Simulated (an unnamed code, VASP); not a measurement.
# WSeS: VASP beside the unnamed code, part 2 of 2

Wanted: the spread between two codes on one cell, functional and k mesh. The cell is generated by rule, not measured, and may not be a known phase. The cell is taken from a series of runs on this material, whose earlier steps may have relaxed, scaled, displaced or heated it; both programs get it as it stands.

VASP 6.6.1 and the unnamed code.

So far: The starting structure; the unnamed code: G0W0 gap, PBEsol.

## 3. VASP: G0W0 gap, PBEsol

Level of this step: G0W0 on PBEsol, no spin polarisation; plane waves and PAW (W_sv_GW, S_GW, Se_GW); invented cell (VASP).

The same cell, functional and mesh now go to VASP, with its own data sets.

Lines of VASP's logs that name or quote its potential files are left out.

The run reads the wave functions of an earlier VASP run, which isn't shown here.

The input, INCAR:

```
SYSTEM = WSeS
PREC = Accurate
ENCUT = 340
ISMEAR = 0
SIGMA = 0.01
LREAL = .FALSE.
GGA = PS
NBANDS = 144
LASPH = .TRUE.
ALGO = EVGW0
NELMGW = 1
ENCUTGW = 60
NOMEGA = 64
PRECFOCK = Fast
NBANDSGW = 48
LWAVE = .FALSE.
LCHARG = .FALSE.
```

The input, POSCAR:

```
WSeS
1.0
    3.1714550191      0.0000000000      0.0000000000
   -1.5857275096      2.7465606135      0.0000000000
    0.0000000000      0.0000000000     12.0762625023
W S Se
2 2 2
Direct
    0.3333333333      0.6666666667      0.2549127471
    0.6666666667      0.3333333333      0.7549127471
    0.6666666667      0.3333333333      0.3822884343
    0.3333333333      0.6666666667      0.8822884343
    0.6666666667      0.3333333333      0.1127988187
    0.3333333333      0.6666666667      0.6127988187
```

The input, KPOINTS:

```
Automatic mesh
0
Gamma
9 9 2
0 0 0
```

PAW data sets: W_sv_GW, S_GW and Se_GW (PBE family, release 64).

The run is started by

```sh
mpirun -np 16 vasp_std
```

Numbers of over 12 decimals in the logs are rounded to 6 here.

Output:

```text
[banner, memory and clock lines left out]
running   16 mpi-ranks, on    1 nodes
 distrk:  each k-point on   16 cores,    1 groups
 distr:  one band on    1 cores,   16 groups

 POSCAR found type information on POSCAR W S Se
 POSCAR found :  3 types and       6 ions
|                                                                             |
|           W    W    AA    RRRRR   N    N  II  N    N   GGGG   !!!           |
|           W    W   A  A   R    R  NN   N  II  NN   N  G    G  !!!           |
|           W    W  A    A  R    R  N N  N  II  N N  N  G       !!!           |
|           W WW W  AAAAAA  RRRRR   N  N N  II  N  N N  G  GGG   !            |
|           WW  WW  A    A  R   R   N   NN  II  N   NN  G    G                |
|           W    W  A    A  R    R  N    N  II  N    N   GGGG   !!!           |
|                                                                             |
|     For optimal performance we recommend to set                             |
|       NCORE = 2 up to number-of-cores-per-socket                            |
|     NCORE specifies how many cores store one orbital (NPAR=cpu/NCORE).      |
|     This setting can greatly improve the performance of VASP for DFT.       |
|     The default, NCORE=1 might be grossly inefficient on modern             |
|     multi-core architectures or massively parallel machines. Do your [...]  |
|     Unfortunately you need to use the default for GW and RPA                |
|     calculations (for HF NCORE is supported but not extensively tested      |
|     yet).                                                                   |
|                                                                             |

|                                                                             |
|               ----> ADVICE to this user running VASP <----                  |
|                                                                             |
|     You enforced a specific xc type in the INCAR file but a different       |
|     [... a line on the potential file left out ...]
|     I HOPE YOU KNOW WHAT YOU ARE DOING!                                     |
|                                                                             |

|                                                                             |
|           W    W    AA    RRRRR   N    N  II  N    N   GGGG   !!!           |
|           W    W   A  A   R    R  NN   N  II  NN   N  G    G  !!!           |
|           W    W  A    A  R    R  N N  N  II  N N  N  G       !!!           |
|           W WW W  AAAAAA  RRRRR   N  N N  II  N  N N  G  GGG   !            |
|           WW  WW  A    A  R   R   N   NN  II  N   NN  G    G                |
|           W    W  A    A  R    R  N    N  II  N    N   GGGG   !!!           |
|                                                                             |
|     The default for ENCUTGWSOFT is different in this version of VASP.       |
|     please manually set ENCUTGWSOFT =60 in the INCAR file.                  |
|                                                                             |

 LDA part: xc-table for (Slater+PW92), standard interpolation
 found WAVECAR, reading the header
 POSCAR, INCAR and KPOINTS ok, starting setup
 FFT: planning ... GRIDC
 FFT: planning ... GRID_SOFT
 FFT: planning ... GRID
 reading WAVECAR
 the WAVECAR file was read successfully
 initial charge from wavefunction

 The Fermi energy was updated, please check that it is located mid-gap
 values below the HOMO (VB) or above the LUMO (CB) will cause erroneous energies
 E-fermi :   8.6047

 calculate exact exchange contribution
 the WAVEDER file was read successfully
|                                                                             |
|           W    W    AA    RRRRR   N    N  II  N    N   GGGG   !!!           |
|           W    W   A  A   R    R  NN   N  II  NN   N  G    G  !!!           |
|           W    W  A    A  R    R  N N  N  II  N N  N  G       !!!           |
|           W WW W  AAAAAA  RRRRR   N  N N  II  N  N N  G  GGG   !            |
|           WW  WW  A    A  R   R   N   NN  II  N   NN  G    G                |
|           W    W  A    A  R    R  N    N  II  N    N   GGGG   !!!           |
|                                                                             |
|     Automatic setting of frequency mesh for GW failed. Frequency mesh       |
|     properly not suitable for determining QP energies. Consider             |
|     increasing number of kpoints.                                           |
|                                                                             |

energies w=
    0.000    0.000    0.815    0.000    1.629    0.000    2.439    0.000
    3.244    0.000    4.042    0.000    4.832    0.000    5.614    0.000
    6.385    0.000    7.147    0.000    7.898    0.000    8.639    0.000
    9.370    0.000   10.091    0.000   10.803    0.000   11.507    0.000
   12.203    0.000   12.893    0.000   13.578    0.000   14.258    0.000
   14.936    0.000   15.612    0.000   16.288    0.000   16.965    0.000
   17.646    0.000   18.331    0.000   19.023    0.000   19.724    0.000
   20.434    0.000   21.158    0.000   21.896    0.000   22.653    0.000
   23.430    0.000   24.230    0.000   25.057    0.000   25.916    0.000
   26.809    0.000   27.743    0.000   28.723    0.000   29.754    0.000
   30.845    0.000   32.003    0.000   33.240    0.000   34.564    0.000
   35.992    0.000   37.539    0.000   39.224    0.000   41.071    0.000
   43.109    0.000   45.373    0.000   47.907    0.000   50.769    0.000
   54.031    0.000   57.787    0.000   62.162    0.000   67.327    0.000
   73.520    0.000   81.083    0.000   90.524    0.000  102.634    0.000
  118.717    0.000  141.082    0.000  174.245    0.000  228.399    0.000
 responsefunction array rank=     128
 LDA part: xc-table for (Slater+PW92), standard interpolation

 allocating   4 responsefunctions rank=   128
 shmem allocating  64 responsefunctions rank=   128
 response function shared by NCSHMEM nodes    1
 Doing            4  frequencies on each core in blocks of           64
NQ=   1    0.0000    0.0000    0.0000,
|.........|.........|.........|.........|.........|.........|.........|.........
 performed       1325000 updates of chi_q(r,r)
[... 35 lines left out ...]
 performed      25944000 updates of chi_q(r,r)
 total number of BLAS operations       2431.52 Gflops
NQ=  11    0.3333    0.2222    0.0000,
|.........|.........|.........|.........|.........|.........|.........|.........
 performed      29177000 updates of chi_q(r,r)
 total number of BLAS operations       2816.54 Gflops
NQ=  12    0.3333    0.3333    0.0000,
|.........|.........|.........|.........|.........|.........|.........|.........
 performed      30806000 updates of chi_q(r,r)
 total number of BLAS operations       3004.31 Gflops
NQ=  13    0.0000    0.0000    0.5000,
|.........|.........|.........|.........|.........|.........|.........|.........
 performed      32131000 updates of chi_q(r,r)
 total number of BLAS operations       3086.45 Gflops
NQ=  14    0.1111   -0.0000    0.5000,
|.........|.........|.........|.........|.........|.........|.........|.........
 performed      34618000 updates of chi_q(r,r)
 total number of BLAS operations       3293.45 Gflops
NQ=  15    0.2222   -0.0000    0.5000,
|.........|.........|.........|.........|.........|.........|.........|.........
 performed      37105000 updates of chi_q(r,r)
 total number of BLAS operations       3492.41 Gflops
NQ=  16    0.3333    0.0000    0.5000,
|.........|.........|.........|.........|.........|.........|.........|.........
 performed      39592000 updates of chi_q(r,r)
 total number of BLAS operations       3715.96 Gflops
NQ=  17    0.4444   -0.0000    0.5000,
|.........|.........|.........|.........|.........|.........|.........|.........
 performed      42079000 updates of chi_q(r,r)
 total number of BLAS operations       3956.71 Gflops
NQ=  18    0.1111    0.1111    0.5000,
|.........|.........|.........|.........|.........|.........|.........|.........
 performed      44814000 updates of chi_q(r,r)
 total number of BLAS operations       4211.99 Gflops
NQ=  19    0.2222    0.1111    0.5000,
|.........|.........|.........|.........|.........|.........|.........|.........
 performed      48047000 updates of chi_q(r,r)
 total number of BLAS operations       4513.72 Gflops
NQ=  20    0.3333    0.1111    0.5000,
|.........|.........|.........|.........|.........|.........|.........|.........
 performed      51280000 updates of chi_q(r,r)
 total number of BLAS operations       4849.90 Gflops
NQ=  21    0.4444    0.1111    0.5000,
|.........|.........|.........|.........|.........|.........|.........|.........
 performed      54015000 updates of chi_q(r,r)
 total number of BLAS operations       5134.34 Gflops
NQ=  22    0.2222    0.2222    0.5000,
|.........|.........|.........|.........|.........|.........|.........|.........
 performed      56750000 updates of chi_q(r,r)
 total number of BLAS operations       5428.85 Gflops
NQ=  23    0.3333    0.2222    0.5000,
|.........|.........|.........|.........|.........|.........|.........|.........
 performed      59983000 updates of chi_q(r,r)
 total number of BLAS operations       5789.04 Gflops
NQ=  24    0.3333    0.3333    0.5000,
|.........|.........|.........|.........|.........|.........|.........|.........
 performed      61612000 updates of chi_q(r,r)
 total number of BLAS operations       5996.06 Gflops
 resolving degeneracies of screened two electron integrals

 calculate QP shifts <psi_nk| G(iteration)W_0 |psi_nk>: iteration 1
 entering main loop
```

OUTCAR, selected parts (step 3):

```text
ion  position               nearest neighbor table
   1  0.333  0.667  0.255-   3 2.39   3 2.39   3 2.39   5 2.51   5 2.51   5 2.51
   2  0.667  0.333  0.755-   4 2.39   4 2.39   4 2.39   6 2.51   6 2.51   6 2.51
   3  0.667  0.333  0.382-   1 2.39   1 2.39   1 2.39
   4  0.333  0.667  0.882-   2 2.39   2 2.39   2 2.39
   5  0.667  0.333  0.113-   1 2.51   1 2.51   1 2.51
   6  0.333  0.667  0.613-   2 2.51   2 2.51   2 2.51

  LATTYP: Found a hexagonal cell.
 ALAT       =     3.1714550191
 C/A-ratio  =     3.8077987642

 Subroutine GETGRP returns: Found 12 space group operations
 (whereof  6 operations were pure point group operations)

The static configuration has the point symmetry C_3v.
 The point group associated with its full space group is C_6v.

 Found     24 irreducible k-points:

   k-points           NKPTS =     24   k-points in BZ     NKDIM =    162   number of bands    NBANDS=    144

   dimension x,y,z NGX =    20 NGY =   20 NGZ =   80
   dimension x,y,z NGXF=    40 NGYF=   40 NGZF=  160

   ENCUT  =  340.0 eV  24.99 Ry    5.00 a.u.   4.77  4.77 18.16*2*pi/ulx,y,z

   NELECT =      52.0000    total number of electrons

  energy-cutoff  :      340.00
  volume of cell :      105.19
      direct lattice vectors                 reciprocal lattice vectors
     3.171455019  0.000000000  0.000000000     0.315312686  0.182045864  0.000000000
    -1.585727510  2.746560613  0.000000000     0.000000000  0.364091728  0.000000000
     0.000000000  0.000000000 12.076262502     0.000000000  0.000000000  0.082807077

 k-points in reciprocal lattice and weights: Automatic mesh
   0.00000000  0.00000000  0.00000000       0.006
   0.11111111 -0.00000000  0.00000000       0.037
   0.22222222 -0.00000000  0.00000000       0.037
   0.33333333  0.00000000  0.00000000       0.037
   0.44444444 -0.00000000  0.00000000       0.037
   0.11111111  0.11111111  0.00000000       0.037
   0.22222222  0.11111111  0.00000000       0.074
   0.33333333  0.11111111  0.00000000       0.074
   0.44444444  0.11111111  0.00000000       0.037
[...]
0.33333333  0.22222222  0.50000000       0.074
   0.33333333  0.33333333  0.50000000       0.012

 E-fermi :   8.6047

 QP shifts <psi_nk| G(iteration)W_0 |psi_nk>: iteration 1
 for sc-GW calculations column KS-energies equals QP-energies in previous step
 and V_xc(KS)=  KS-energies - (<T + V_ion + V_H > + <T+V_H+V_ion>^1  + <V_x>^1)
 k-point   1 :       0.0000    0.0000    0.0000
  band No.  KS-energies  QP-energies   sigma(KS)   V_xc(KS)     V^pw_x(r,r')   Z            occupation Imag(sigma)
    ...
     23       6.4550       6.7256     -14.8268     -15.1757     -16.5967       0.7757       2.0000       0.1912
     24       6.4863       6.6637     -13.7346     -13.9635     -15.4579       0.7747       2.0000       0.2075
     25       7.3614       7.4604     -13.7015     -13.8284     -15.6014       0.7804       2.0000       0.1836
     26       8.2320       8.6213     -14.7320     -15.2343     -15.6404       0.7750       2.0000       0.1125
     27      10.5635      11.4036     -13.7909     -14.8788     -10.3729       0.7722       0.0000      -0.2453
     28      10.5635      11.4036     -13.7909     -14.8788     -10.3729       0.7722       0.0000      -0.2453
     29      10.6094      11.4864     -13.8049     -14.9379     -10.3157       0.7741       0.0000      -0.2436
     30      10.6094      11.4864     -13.8049     -14.9379     -10.3157       0.7741       0.0000      -0.2436
    ...

 k-point   2 :       0.1111   -0.0000    0.0000
  band No.  KS-energies  QP-energies   sigma(KS)   V_xc(KS)     V^pw_x(r,r')   Z            occupation Imag(sigma)
    ...
     23       6.2702       6.4250     -14.1726     -14.3716     -16.1753       0.7776       2.0000       0.2064
     24       6.6037       6.8068     -13.8672     -14.1291     -15.5013       0.7750       2.0000       0.1967
     25       7.3577       7.4588     -13.7158     -13.8455     -15.6690       0.7797       2.0000       0.1844
     26       7.7709       8.1144     -14.5046     -14.9476     -15.6210       0.7756       2.0000       0.1343
     27      10.2670      11.0736     -13.3308     -14.3683     -10.0234       0.7774       0.0000      -0.2317
     28      10.4098      11.2042     -13.4977     -14.5239     -10.2708       0.7741       0.0000      -0.2346
     29      10.4351      11.2991     -13.3318     -14.4374      -9.8811       0.7815       0.0000      -0.2309
     30      10.5624      11.3985     -13.8015     -14.8825     -10.3643       0.7734       0.0000      -0.2492
    ...

 k-point   3 :       0.2222   -0.0000    0.0000
  band No.  KS-energies  QP-energies   sigma(KS)   V_xc(KS)     V^pw_x(r,r')   Z            occupation Imag(sigma)
    ...
     23       6.0294       6.2109     -14.2781     -14.5126     -16.3833       0.7737       2.0000       0.2307
     24       6.4320       6.5768     -13.6814     -13.8683     -15.5853       0.7755       2.0000       0.2095
     25       6.7710       6.9935     -14.1126     -14.4008     -15.7605       0.7723       2.0000       0.1916
     26       6.8310       7.0053     -14.0862     -14.3119     -15.9308       0.7723       2.0000       0.1988
     27       9.3828      10.1400     -13.1979     -14.1668     -10.0345       0.7816       0.0000      -0.1960
     28      10.0338      10.8352     -13.7180     -14.7532     -10.4959       0.7742       0.0000      -0.2224
     29      10.2677      11.1253     -13.6058     -14.7045     -10.1328       0.7806       0.0000      -0.2330
     30      10.4816      11.3261     -13.9665     -15.0607     -10.5720       0.7717       0.0000      -0.2514
    ...

 k-point   4 :       0.3333    0.0000    0.0000
  band No.  KS-energies  QP-energies   sigma(KS)   V_xc(KS)     V^pw_x(r,r')   Z            occupation Imag(sigma)
    ...
     23       6.1416       6.2407     -13.7724     -13.9010     -15.8934       0.7714       2.0000       0.2368
     24       6.2804       6.3740     -13.7383     -13.8588     -15.9133       0.7767       2.0000       0.2205
     25       6.4427       6.6534     -14.0648     -14.3376     -15.8456       0.7721       2.0000       0.2120
     26       6.5191       6.6554     -13.9846     -14.1598     -16.0550       0.7783       2.0000       0.2069
     27       9.5862      10.3775     -13.6287     -14.6466     -10.2410       0.7774       0.0000      -0.2162
     28      10.0327      10.9199     -14.5739     -15.7270     -11.0781       0.7694       0.0000      -0.2419
     29      10.3350      11.2409     -14.6842     -15.8632     -11.1127       0.7683       0.0000      -0.2588
     30      10.4522      11.2987     -13.7135     -14.8029     -10.0839       0.7770       0.0000      -0.2545
    ...

[... 4 further parts left out ...]
```

This run has no spin polarisation, so a moment on W, if there is one, isn't seen.

## 4. Differences

Known differences besides the potentials themselves: fixed occupations in the unnamed code, narrow Gaussian smearing in VASP; the data sets hold 72 valence electrons in the unnamed code (on its PAW soft_1 files) and 52 in VASP; the cutoff is 420 eV in the unnamed code and 340 eV in VASP; the unnamed code makes its cores anew for this functional, VASP keeps those of its PBE data sets; the unnamed code integrates over frequency by contour deformation, VASP on a grid of NOMEGA points; the unnamed code's G0W0 levels solve the quasiparticle equation, VASP's are linearised. Total energies have different zeros and are not compared.

Both answers:

| quantity | unnamed code | VASP | difference |
| --- | --- | --- | --- |
| G0W0 gap on the mesh (eV) | 1.00 | 1.08 | -0.07 |
| Kohn-Sham gap under it (eV) | 0.75 | 0.75 | 0.00 |

VASP's log warns that its frequency grid doesn't suit quasiparticle energies on this mesh.

## 5. What came out

```yaml
difference_in_g0w0_gap_on_the_mesh_g0w0_gap_pbesol: -0.071 eV
```

What this shows: The difference in G0W0 gap on the mesh is -0.071 eV (G0W0 gap, PBEsol). The data sets hold unlike numbers of valence electrons (72 in the unnamed code and 52 in VASP), so part of the differences comes from the potentials. Such differences can come from data sets, numerical settings and the points named under the comparisons, not from the functional's error against experiment.

## Going back to the frequency grid

One thing was left open. The log of VASP's run of step 3 says:

```text
|     Automatic setting of frequency mesh for GW failed. Frequency mesh       |
|     properly not suitable for determining QP energies. Consider             |
|     increasing number of kpoints.                                           |
```

NOMEGA = 64 has to cover frequencies up to 228 eV, and near 10 eV its points are 0.72 eV apart. Its first step, 0.81 eV, is too large beside a starting gap of 0.75 eV. The warning suggests more k points, but the grid itself can be refined on the same mesh. Unless CSHIFT is set, fewer frequencies also mean a wider broadening of the response, and a wide broadening shifts the quasiparticle levels.

The rerun takes more frequencies, sets the end of the grid's dense part (OMEGAMAX), and fixes CSHIFT so that grid and broadening can be tested one at a time. After a fresh ground state and empty bands, the GW step runs with these changes:

```diff
-NOMEGA = 64
+NOMEGA = 384
+MAXMEM = 1400
+OMEGAMAX = 30
+CSHIFT = 0.2
```

MAXMEM only caps each rank's memory. Started by `mpirun -np 24 vasp_std`, it gives these band edges in OUTCAR:

```text
 k-point   1 :       0.0000    0.0000    0.0000
  band No.  KS-energies  QP-energies   sigma(KS)   V_xc(KS)     V^pw_x(r,r')   Z            occupation Imag(sigma)
    ...
     26       8.2320       8.6369     -14.7080     -15.2343     -15.6404       0.7693       2.0000       0.0171
    ...
 k-point   7 :       0.2222    0.1111    0.0000
  band No.  KS-energies  QP-energies   sigma(KS)   V_xc(KS)     V^pw_x(r,r')   Z            occupation Imag(sigma)
    ...
     27       8.9775       9.6319     -13.2215     -14.0640     -10.1317       0.7767       0.0000      -0.0303
```

The series that tests it:

| run | NOMEGA | OMEGAMAX (eV) | CSHIFT (eV) | spacing near 10 eV (eV) | grid warning | gap (eV) |
| --- | --- | --- | --- | --- | --- | --- |
| first run | 64 | default | default | 0.72 | yes | 1.075 |
| the same again | 64 | default | default | 0.72 | yes | 1.075 |
| test | 192 | 30 | 0.4 | 0.30 | no | 1.004 |
| test | 192 | 30 | 0.2 | 0.30 | no | 0.994 |
| rerun | 384 | 30 | 0.2 | 0.15 | no | 0.995 |

Doubling the grid from 192 to 384 points moves the gap by 1 meV, and the warning is gone. Halving the broadening from 0.4 to 0.2 eV moves it by 10 meV. So the frequency integration is now good to about 0.02 eV. The first run was on 16 MPI ranks of AMD EPYC 7R13 (Zen 3), shared host. The new runs used another build of VASP 6.6.1, on 24 MPI ranks of AMD EPYC (Zen 5) in a virtual machine, shared host.

The quasiparticle gap on this mesh is 0.99 eV, not 1.08 eV: the first grid put it 0.08 eV (8 %) too high. The GW correction to the starting gap is +0.25 eV in place of +0.33 eV. The smallest direct gap goes from 2.32 to 2.23 eV. Any other number that rests on VASP's first quasiparticle levels is still that of the coarse grid. The reruns keep the bands, response cutoff and k mesh of the first, so they say nothing about convergence in those.

Beside the unnamed code, whose run is unchanged:

| quantity (eV) | unnamed code | VASP, first | VASP, rerun | difference, first | difference, rerun |
| --- | --- | --- | --- | --- | --- |
| G0W0 gap | 1.00 | 1.08 | 0.99 | -0.07 | +0.01 |

The two programs' G0W0 gaps were 0.07 eV apart, and now are 0.01 eV apart. Most of the first difference came from VASP's frequency grid.

[Lines on the potential files, build, host, timing and source positions are cut from VASP's logs without a mark.]

[Logs are printed without paths, hosts, clocks, repeated set-up lines and the standing remarks that a program may print on its own settings, such as how far it seeks lower states.]

[Hosts, paths, dates, database ids (printed as entryN), source tags and the programs' standing remarks are cut or masked in the printed files.]
